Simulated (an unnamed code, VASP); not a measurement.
# Ta2NF2: VASP beside the unnamed code, part 2 of 2

One calculation is typed for both programs; each brings its own data sets. How far apart do they land? The structure shown is the start of the unnamed-code relaxation below; VASP solves that cell, so the two are compared at the walk's first step.

VASP 6.6.1 and the unnamed code.

So far. Step 4 (Comparison): The forces differ by 18 meV/Å r.m.s., which is 1.0 % of the r.m.s. force of 1.792 eV/Å (both taken over all components). With vacuum in the cell, a pressure given here is an average over mostly empty space and none of the material.

## 6. VASP: single point, PBE, start cell, pair 2

Level of this step: PBE; plane waves and PAW (N, Ta_pv, F) (VASP).

The same cell, functional, mesh and smearing now go to VASP, with its own data sets.

File INCAR:

```
SYSTEM = Ta2NF2
PREC = Accurate
ENCUT = 520
EDIFF = 1E-06
NELM = 120
ISMEAR = 0
SIGMA = 0.1
LREAL = .FALSE.
ALGO = Normal
GGA = PE
NBANDS = 26
LASPH = .TRUE.
LORBIT = 11
LWAVE = .FALSE.
LCHARG = .FALSE.
ISIF = 2
LDIPOL = .TRUE.
IDIPOL = 3
DIPOL = 0.5 0.5 0.301
LVHAR = .TRUE.
GGA_COMPAT = .FALSE.
NELMDL = -8
KPAR = 2
```

File POSCAR:

```
Ta2NF2
1.0
    3.3106510000      0.0000000000      0.0000000000
   -1.6553250000      2.8671080000      0.0000000000
    0.0000000000      0.0000000000     33.2000000000
N Ta F
1 2 2
Direct
    0.0000000000      0.0000000000      0.3012048193
    0.3333331745      0.6666665504      0.3309005120
    0.6666665234      0.3333334496      0.2715091265
    0.6666665234      0.3333334496      0.3708589759
    0.3333331745      0.6666665504      0.2315506627
```

File KPOINTS:

```
Automatic mesh
0
Gamma
12 12 1
0 0 0
```

The projector-augmented-wave data sets are N, Ta_pv and F (PBE family, release 64).

Started as:

```
mpirun -np 2 vasp_std
```

Some long numbers in the logs are rounded to 6 decimals here.

Log:

```text
[... set-up lines as in an earlier step ...]
 entering main loop
       N       E                     dE             d eps       ncg     rms          rms(c)
DAV:   1     0.381309981410E+03    0.38131E+03   -0.20016E+04  1204   0.123E+03
DAV:   2    -0.714413322050E+00   -0.38202E+03   -0.37573E+03  1308   0.313E+02
DAV:   3    -0.474424248155E+02   -0.46728E+02   -0.46323E+02  1214   0.111E+02
DAV:   4    -0.485962182070E+02   -0.11538E+01   -0.11438E+01  1296   0.185E+01
[...]
DAV:  24    -0.431852232775E+02   -0.24674E-05   -0.10887E-07   742   0.125E-03    0.254E-04
DAV:  25    -0.431852242929E+02   -0.10154E-05   -0.38776E-08   694   0.603E-04    0.864E-05
DAV:  26    -0.431852246511E+02   -0.35812E-06   -0.14412E-08   654   0.430E-04
   1 F= -.43185225E+02 E0= -.43180263E+02  d E =-.992307E-02
```

OUTCAR, selected parts (step 6):

```text
  Total        0.0571883      0.0571883      0.3202047      0.0000000     -0.0000000      0.0000000
  in kB        0.2907517      0.2907517      1.6279561      0.0000001     -0.0000000      0.0000000
  external PRESSURE =       0.7364865 kB  Pullay stress =       0.0000000 kB

 POSITION                                       TOTAL-FORCE (eV/Angst)
 -----------------------------------------------------------------------------------
      0.00000      0.00000     10.00000         0.000000     -0.000000     -0.000000
     -0.00000      1.91140     10.98590         0.000000      0.000000      0.120507
      1.65532      0.95570      9.01410        -0.000000     -0.000000     -0.120507
      1.65532      0.95570     12.31252        -0.000000     -0.000000      0.043055
     -0.00000      1.91140      7.68748         0.000000      0.000000     -0.043055
 -----------------------------------------------------------------------------------
    total drift:                                0.002041      0.000000      0.000197

  FREE ENERGIE OF THE ION-ELECTRON SYSTEM (eV)
  ---------------------------------------------------
  free  energy   TOTEN  =       -43.1852246511 eV

  energy  without entropy=      -43.1753015764  energy(sigma->0) =      -43.18026311

[... 3 further parts left out ...]
[key lines of the parts left out:]
E-fermi :  -1.6985
```

The run ends at a pressure of 0.07 GPa, with forces up to 0.12 eV/Å.

## 7. Side by side

What differs besides the data sets and the points named for the pairs above, as far as they apply: the data sets hold 45 valence electrons in the unnamed code (on its default PAW (the set named soft_2) files) and 41 in VASP; the cutoff is 420 eV in the unnamed code and 520 eV in VASP. Total energies have different zeros and are not compared.

Forces (eV/Å; atoms numbered as in POSCAR):

```
atom       unnamed x, y, z          VASP x, y, z
  N1   0.000, 0.000, 0.000   0.000, 0.000, 0.000
 Ta2   0.000, 0.000, 0.079   0.000, 0.000, 0.121
 Ta3  0.000, 0.000, -0.079  0.000, 0.000, -0.121
  F4   0.000, 0.000, 0.023   0.000, 0.000, 0.043
  F5  0.000, 0.000, -0.023  0.000, 0.000, -0.043
```

The forces differ by 17 meV/Å r.m.s., which is 36.4 % of the r.m.s. force of 0.047 eV/Å (both taken over all components). With vacuum in the cell, a pressure given here is an average over mostly empty space and none of the material.

## 8. The unnamed code: relaxation, PBE

The two programs are compared at the cell with which this relaxation starts, whose forces are those of its first step.

The structure compared here is the start of the unnamed-code relaxation; VASP solves that cell, so the two are compared at the walk's first step.

File input.yaml:

```yaml
crystal:
  lattice:
    - [3.3043324525, 0.0, 0.0]
    - [-1.6521662263, 2.8616358464, 0.0]
    - [0.0, 0.0, 33.2]
  atoms:
    - { symbol: "N", position: [0.0, 0.0, 0.3012048193] }
    - { symbol: Ta, position: [0.3333333333, 0.6666666667, 0.3310306008] }
    - { symbol: Ta, position: [0.6666666667, 0.3333333333, 0.2713790378] }
    - { symbol: F, position: [0.6666666667, 0.3333333333, 0.3711350399] }
    - { symbol: F, position: [0.3333333333, 0.6666666667, 0.2312745987] }
  periodic: [true, true, false]
kpoints:
  mp_grid: { grid: [12, 12, 1] }
hamiltonian:
  xc: pbe
scf:
  occupations: { method: methfessel_paxton, width: 0.15 }
output:
  forces: true
  stress: true
  eigenvalues: true
  write_density: true
  write_potential: true
  elf: true
  volumetric_format: npy
relax:
  adjacent_minimum: "off"
  f_tol: 0.001
  max_steps: 60
  cell: { stress_2d_tol: 0.002 }
```

Started as:

```
dft run input.yaml --threads 8 --pin off --max-ram 14336MiB --backend cpu --events-out ev --progress --plain --runs-dir out
```

Log:

```text
[...]
Crystal: 5 atoms, lattice volume = 313.932 Å³
Basis set: ecut = 420 eV, 6243 PW (Γ), exchange–correlation on 48×48×450 points (8 copies of the dense FFT grid, shifted against one another)
Bands: 28, of which v1, the nominal top of the filled ones, is band 23 counted from 1 (22 counted from 0)
Symmetry: 12 space group operations
[...]
k-points: 19 of 144
[...]
cell:  # Å, volume = 313.6118 Å³
    - [3.302645, 2.8852863426721292e-11, 0]
    - [-1.651322, 2.860174, 0]
    - [0, 0, 33.2]
  atoms:
    - { symbol: N, position: [0, 0, 0.301205] }
    - { symbol: Ta, position: [0.333333, 0.666667, 0.331064] }
    - { symbol: Ta, position: [0.666667, 0.333333, 0.271346] }
    - { symbol: F, position: [0.666667, 0.333333, 0.371200] }
    - { symbol: F, position: [0.333333, 0.666667, 0.231209] }
[key lines of the parts left out:]
SCF converged after 9 iterations
Free energy (F): -21867.243129 eV
Fermi energy:    -3.644234 eV
P = ½ c Tr σ = -0.0004 N/m
```

Elapsed: 14 s, on 8 threads of Arm Neoverse V2, shared host; peak memory 0.89 GiB.

## 9. VASP: single point, PBE, start cell, pair 3

The same cell, functional, mesh and smearing now go to VASP, with its own data sets.

INCAR, as its differences from that of step 6:

```diff
@@ -5,4 +5,4 @@
 NELM = 120
-ISMEAR = 0
-SIGMA = 0.1
+ISMEAR = 1
+SIGMA = 0.15
 LREAL = .FALSE.
```

File POSCAR:

```
Ta2NF2
1.0
    3.3043320000      0.0000000000      0.0000000000
   -1.6521660000      2.8616360000      0.0000000000
    0.0000000000      0.0000000000     33.2000000000
N Ta F
1 2 2
Direct
    0.0000000000      0.0000000000      0.3012048193
    0.3333332751      0.6666665502      0.3310306024
    0.6666667249      0.3333334498      0.2713790361
    0.6666667249      0.3333334498      0.3711350301
    0.3333332751      0.6666665502      0.2312746084
```

KPOINTS is that of step 6.

Started as:

```
mpirun -np 2 vasp_std
```

Log:

```text
[... set-up lines as in an earlier step ...]
 entering main loop
       N       E                     dE             d eps       ncg     rms          rms(c)
DAV:   1     0.375835316600E+03    0.37584E+03   -0.20068E+04  1220   0.123E+03
DAV:   2    -0.215170780294E+01   -0.37799E+03   -0.37238E+03  1294   0.313E+02
DAV:   3    -0.475744636827E+02   -0.45423E+02   -0.45194E+02  1234   0.109E+02
DAV:   4    -0.486077407923E+02   -0.10333E+01   -0.10245E+01  1326   0.178E+01
[...]
DAV:  24    -0.431807837774E+02   -0.26744E-05   -0.11900E-07   758   0.117E-03    0.214E-04
DAV:  25    -0.431807847879E+02   -0.10106E-05   -0.37838E-08   710   0.552E-04    0.705E-05
DAV:  26    -0.431807851602E+02   -0.37224E-06   -0.14248E-08   648   0.386E-04
   1 F= -.43180785E+02 E0= -.43181390E+02  d E =0.181366E-02
```

Hardware: 2 MPI ranks of Intel Xeon Platinum 8488C (Sapphire Rapids), shared host.

From OUTCAR (step 9):

```text
  Total        0.1390278      0.1390278      0.1215953      0.0000000      0.0000000      0.0000000
  in kB        0.7095386      0.7095388      0.6205707      0.0000000      0.0000000      0.0000000
  external PRESSURE =       0.6798827 kB  Pullay stress =       0.0000000 kB

 POSITION                                       TOTAL-FORCE (eV/Angst)
 -----------------------------------------------------------------------------------
      0.00000      0.00000     10.00000        -0.000000      0.000000      0.000000
      0.00000      1.90776     10.99022         0.000000      0.000000      0.064652
      1.65217      0.95388      9.00978        -0.000000     -0.000000     -0.064652
      1.65217      0.95388     12.32168        -0.000000     -0.000000      0.023229
      0.00000      1.90776      7.67832         0.000000      0.000000     -0.023229
 -----------------------------------------------------------------------------------
    total drift:                               -0.000000     -0.000000      0.000051

  FREE ENERGIE OF THE ION-ELECTRON SYSTEM (eV)
  ---------------------------------------------------
  free  energy   TOTEN  =       -43.1807851602 eV

  energy  without entropy=      -43.1825988215  energy(sigma->0) =      -43.18138971

[... 1 part as in an earlier step ...]

[... 2 further parts left out ...]
[key lines of the parts left out:]
E-fermi :  -1.6720
```

The run ends at a pressure of 0.07 GPa, with forces up to 0.065 eV/Å.

## 10. Side by side

What differs besides the data sets and the points named for the pairs above, as far as they apply: the data sets hold 45 valence electrons in the unnamed code (on its default PAW (the set named soft_2) files) and 41 in VASP. Total energies have different zeros and are not compared.

Forces (eV/Å; atoms numbered as in POSCAR):

```
atom       unnamed x, y, z          VASP x, y, z
  N1   0.000, 0.000, 0.000   0.000, 0.000, 0.000
 Ta2   0.000, 0.000, 0.022   0.000, 0.000, 0.065
 Ta3  0.000, 0.000, -0.022  0.000, 0.000, -0.065
  F4   0.000, 0.000, 0.004   0.000, 0.000, 0.023
  F5  0.000, 0.000, -0.004  0.000, 0.000, -0.023
```

The forces differ by 17 meV/Å r.m.s., where the r.m.s. force is 0.008 eV/Å in the unnamed code and 0.025 eV/Å in VASP: the atoms lie near their places of rest in the unnamed code, so a percentage would say little (all taken over all components). With vacuum in the cell, a pressure given here is an average over mostly empty space and none of the material.

## 11. Summary of results

| Property | Result |
| --- | --- |
| r.m.s. force difference (single point, PBE, start cell, pair 1) | 1.0 % of the r.m.s. force |
| r.m.s. force difference (single point, PBE, start cell, pair 2) | 17 meV/Å |
| r.m.s. force difference (single point, PBE, start cell, pair 3) | 17 meV/Å |

In words: The r.m.s. force difference is 17 meV/Å (single point, PBE, start cell, pair 3), beyond the 12 meV/Å picked in this series as the mark of a large difference. The data sets hold unlike numbers of valence electrons (45 in the unnamed code and 41 in VASP), so part of the differences comes from the potentials. What causes the difference of the single point, PBE, start cell, pair 2 pair stays open here. What causes the difference of the single point, PBE, start cell, pair 3 pair stays open here. 4 further runs of this series are not shown here. How closely two codes agree says nothing of how well the functional describes the real material.

[Lines on the potential files, build, host, timing and source positions are cut from VASP's logs without a mark.]

[Logs are printed without paths, hosts, clocks, repeated set-up lines and the standing remarks that a program may print on its own settings, such as how far it seeks lower states.]

[Hosts, paths, dates, database ids (printed as entryN), source tags and the programs' standing remarks are cut or masked in the printed files.]
